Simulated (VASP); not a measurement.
The system is Si5Ge.

```
Si Ge
1.0
     2.92475    0.00000    0.00000
    -1.46238    2.53291    0.00000
     0.00000    0.00000   12.72989
Si Ge
5 1
Direct
  0.66667 0.33333 0.84602
  0.66667 0.33333 0.15398
  0.33333 0.66667 0.68864
  0.33333 0.66667 0.00000
  0.33333 0.66667 0.31136
  0.66667 0.33333 0.50000
```

```yaml
Program: VASP 6.6.1
Task: relaxation of cell and atoms
Functional: PBE
Potentials_or_basis: VASP PAW PBE potentials, release 64 (Si, Ge_d)
Cutoff: 600 eV
k_mesh: 12 × 12 × 4
Occupations: gaussian, width 0.1 eV
Spin: no spin polarisation
```

At the start: pressure -0.2 GPa; volume 15.72 Å³/atom.

Task: How do energy, volume and symmetry change on relaxing?

Result: Over 14 steps the energy falls by 2.4 meV/atom and the volume is 15.57 Å³/atom (-0.9 %); space group P-6m2 (No. 187, to 0.05 Å).

The path:
```tsv
step	energy change (eV)	largest force (eV/Å)	pressure (GPa)	volume (Å³)
1	0.0000	0.1589	-0.15	94.30
2	-0.0027	0.1434	-0.07	94.10
3	-0.0076	0.0970	0.24	93.50
4	-0.0014	0.2344	1.17	92.30
5	-0.0082	0.1260	0.44	93.24
6	-0.0101	0.1214	0.18	93.47
7	-0.0117	0.1095	-0.34	93.96
8	-0.0134	0.0703	-0.23	93.75
9	-0.0142	0.0279	0.00	93.44
10	-0.0142	0.0282	-0.02	93.47
11	-0.0144	0.0199	0.00	93.46
12	-0.0144	0.0142	0.00	93.45
13	-0.0144	0.0134	0.00	93.44
14	-0.0145	0.0024	0.01	93.44
```

Final structure:
```yaml
crystal:
  lattice:
    - [2.91864, 0.00000, 0.00000]
    - [-1.45932, 2.52761, 0.00000]
    - [0.00000, 0.00000, 12.66591]
  atoms:
    - { symbol: Si, position: [0.66667, 0.33333, 0.84284] }
    - { symbol: Si, position: [0.66667, 0.33333, 0.15716] }
    - { symbol: Si, position: [0.33333, 0.66667, 0.68301] }
    - { symbol: Si, position: [0.33333, 0.66667, 0.00000] }
    - { symbol: Si, position: [0.33333, 0.66667, 0.31699] }
    - { symbol: Ge, position: [0.66667, 0.33333, 0.50000] }
```

Cost: the PBE cell relaxation behind this (6 atoms in its input) took 14 min of wall time on one MPI rank of Intel Xeon 6975P-C (Granite Rapids). Launch command: `mpirun -np 1 vasp_std > vasp.out`. The host was shared with other jobs.

A second look at the settings:

There is a warning in the output of the VASP run above:

```
Your highest band is occupied at some k-points! Unless you are
performing a calculation for an insulator or semiconductor, without
unoccupied bands, you have included TOO FEW BANDS!! Please increase
the parameter NBANDS in file INCAR to ensure that the highest band
is unoccupied at all k-points. It is always recommended to include
a few unoccupied bands to accelerate the convergence of
molecular-dynamics runs (even for insulators or semiconductors),
since the presence of unoccupied bands improves wavefunction
prediction and helps to suppress 'band-crossings'.
```

With 21 bands the highest one wasn't always empty. A run without an empty band can't tell whether further states should be occupied, and if they should, its results are off.

The run was repeated with this line in the INCAR, and nothing else changed:

```
NBANDS = 30
```

The warning no longer appears.

|  | first run | second run |
| --- | --- | --- |
| energy per atom, σ → 0 (eV) | -4.7356 | -4.7623 |
| relaxed volume per atom (Å³) | 15.57 | 15.40 |
| relaxed length of the first cell vector (Å) | 2.919 | 2.816 |
| relaxed length of the third cell vector (Å) | 12.666 | 13.457 |

The two relaxations end in noticeably different cells, so the difference may come largely from reaching another minimum, and not from the setting alone. The second run's values belong to that other cell.

Both runs used VASP 6.6.1, the later one in a build with local bug fixes that don't change this comparison. The second took 30 min on one core of an Intel Xeon 6975P-C, on a shared host.
